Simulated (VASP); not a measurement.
Wanted: the native input for a VASP 6.6.1 run.

| Property | Result |
| --- | --- |
| Task | relaxation of cell and atoms |
| Functional | r2SCAN |
| Potentials or basis | VASP PAW PBE potentials, release 64 (P) |
| Cutoff | 600 eV |
| k mesh | 12 × 12 × 1 |
| Occupations | fermi-dirac, width 0.02 eV |
| Spin | no spin polarisation |
| Dipole correction | yes |
| Further INCAR settings | ALGO = Normal; EDIFF = 1e-07; IBRION = 2; EDIFFG = -0.005; NSW = 80; ISIF = 3 |

P, a slab with vacuum:

```
P
1.0
     3.27900    0.00000    0.00000
    -1.63950    2.83970    0.00000
     0.00000    0.00000   26.15188
P
2
Direct
  0.33333 0.66667 0.32376
  0.66667 0.33333 0.37125
```

The input as run:

POSCAR

```
P
1.0
    3.2789996868      0.0000000000      0.0000000000
   -1.6394998434      2.8396970278      0.0000000000
    0.0000000000      0.0000000000     26.1518814016
P
2
Direct
    0.3333333333      0.6666666667      0.3237635899
    0.6666666667      0.3333333333      0.3712510602
```

INCAR.step1

```
SYSTEM = P
PREC = Accurate ; ENCUT = 600
ISMEAR = -1 ; SIGMA = 0.02
LREAL = .FALSE. ; LASPH = .TRUE.
NELM = 100 ; LDIPOL = .TRUE.
IDIPOL = 3 ; DIPOL = 0.5 0.5 0.348
GGA = PE ; ALGO = Normal
EDIFF = 1E-4 ; LWAVE = .TRUE.
LCHARG = .FALSE.
```

INCAR.step2

```
SYSTEM = P
PREC = Accurate ; ENCUT = 600
EDIFF = 1E-7 ; ISMEAR = -1
SIGMA = 0.02 ; LREAL = .FALSE.
LASPH = .TRUE. ; NELM = 100
ALGO = Normal ; ISIF = 3
LWAVE = .FALSE. ; LCHARG = .FALSE.
LDIPOL = .TRUE. ; IDIPOL = 3
DIPOL = 0.5 0.5 0.348 ; METAGGA = R2SCAN
LMIXTAU = .TRUE. ; IBRION = 2
NSW = 80 ; EDIFFG = -0.005
ISTART = 1
```

KPOINTS

```
regular mesh
0
G
  12 12 1
  0 0 0
```

Potentials or basis: VASP PAW PBE potentials, release 64 (P).

The run is started by

```bash
$ cat potpaw_PBE.64/P/POTCAR > POTCAR
$ cp INCAR.step1 INCAR
$ mpirun -np 1 vasp_std > vasp.out
$ cp INCAR.step2 INCAR
$ mpirun -np 1 vasp_std > vasp.out
```

Results of the run:

```
Relaxed cell                          : a = 3.267 Å, b = 3.267 Å, c = 25.996 Å, α = 90.00°, β = 90.00°, γ = 120.00°
Space group after relaxing (to 0.1 Å) : P-3m1 (No. 164)
Energy gained by relaxing             : 3.7 meV/atom
Ionic steps                           : 6
Band gap on the k mesh                : 2.18 eV (least direct gap 2.45 eV)
```

Caveat: the relaxation moved the vacuum too, so the length across it says nothing of the material.

It took 30 min on 1 thread of Intel Xeon 8259CL, on a shared host, peak memory 0.5 GiB.

Checking the settings:

A setting needs another look in the VASP run above. ISIF = 3 relaxes the whole cell, including the vector across the vacuum. That length has no physical value to relax to, so the relaxed volume means nothing, and if the vacuum shrinks the periodic images begin to interact. Only the in-plane vectors should relax.

So the calculation was run again with this line in the INCAR, and nothing else changed:

```
LATTICE_CONSTRAINTS = .TRUE. .TRUE. .FALSE.
```

|  | first run | second run |
| --- | --- | --- |
| length of the vector across the vacuum (Å) | 25.996 | 26.152 |
| relaxed length of the first cell vector (Å) | 3.267 | 3.267 |
| relaxed length of the second cell vector (Å) | 3.267 | 3.267 |
| gap on the k mesh (eV) | 2.18 | 2.18 |

The first run's third vector and volume are artefacts of the relaxation. The in-plane vectors agree to 0.002 Å, so those stand.

Both runs used VASP 6.6.1, the later one in a build with local bug fixes that don't change this comparison. The second took 28 min on one core of an Intel Xeon 6975P-C, on a shared host.
